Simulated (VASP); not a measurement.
Fe:

```
Fe
1.0
     2.46063    0.00000    0.00000
    -1.23031    2.13097    0.00000
     0.00000    0.00000    7.77981
Fe
4
Direct
  0.00000 0.00000 0.00000
  0.33333 0.66667 0.25000
  0.00000 0.00000 0.50000
  0.66667 0.33333 0.75000
```

This isn't the form of Fe at room conditions, which is bcc.

- Program: VASP 6.6.1
- Task: relaxation of cell and atoms
- Functional: PBE
- Potentials or basis: VASP PAW PBE potentials, release 64 (Fe)
- Cutoff: 600 eV
- k mesh: 21 × 21 × 6
- Occupations: gaussian, width 0.1 eV
- Spin: no spin polarisation

At the start: pressure 0.7 GPa; volume 10.20 Å³/atom.

Task: Where does the relaxation end?

Result: Over 5 steps the energy falls by 3.2 meV/atom and the volume is 10.22 Å³/atom (+0.2 %); space group P6_3/mmc (No. 194, to 0.1 Å) before and after.

The path:
```tsv
step	energy change (eV)	largest force (eV/Å)	pressure (GPa)	volume (Å³)
1	0.0000	0.0000	0.72	40.79
2	-0.0108	0.0000	-1.32	41.06
3	-0.0127	0.0000	-0.86	40.99
4	-0.0123	0.0000	1.22	40.69
5	-0.0130	0.0000	-0.04	40.87
```

Final structure:
```xyz
4
Lattice="2.4468 0.0000 0.0000 -1.2234 2.1190 0.0000 0.0000 0.0000 7.8822" Properties=species:S:1:pos:R:3 pbc="T T T"
Fe   -1.2234    2.1190    0.0000
Fe    0.0000    1.4126    1.9706
Fe   -1.2234    2.1190    3.9411
Fe    1.2234    0.7063    5.9117
```

Caveat: the highest band isn't always empty, so the run may have too few bands; the run has no spin polarisation.

The PBE cell relaxation behind this (4 atoms in its input) took 10 min of wall time on one MPI rank of Intel Xeon Platinum 8488C (Sapphire Rapids). The command was `mpirun -np 1 vasp_std > vasp.out`. The host was shared with other jobs.

Follow-up:

There is a warning in the output of the VASP run above:

```
Your highest band is occupied at some k-points! Unless you are
performing a calculation for an insulator or semiconductor, without
unoccupied bands, you have included TOO FEW BANDS!! Please increase
the parameter NBANDS in file INCAR to ensure that the highest band
is unoccupied at all k-points. It is always recommended to include
a few unoccupied bands to accelerate the convergence of
molecular-dynamics runs (even for insulators or semiconductors),
since the presence of unoccupied bands improves wavefunction
prediction and helps to suppress 'band-crossings'.
```

With 20 bands the highest one wasn't always empty. A run without an empty band can't tell whether further states should be occupied, and if they should, its results are off.

The run was repeated with this line in the INCAR, and nothing else changed:

```
NBANDS = 28
```

The warning no longer appears.

|  | first run | second run |
| --- | --- | --- |
| relaxed volume per atom (Å³) | 10.22 | 10.22 |
| relaxed length of the first cell vector (Å) | 2.447 | 2.447 |
| relaxed length of the third cell vector (Å) | 7.882 | 7.882 |

Here the values hardly move, which could only be known by checking.

Both runs used VASP 6.6.1, the later one in a build with local bug fixes. The second took 5.0 min on one core of an Intel Xeon 6975P-C, on a shared host.
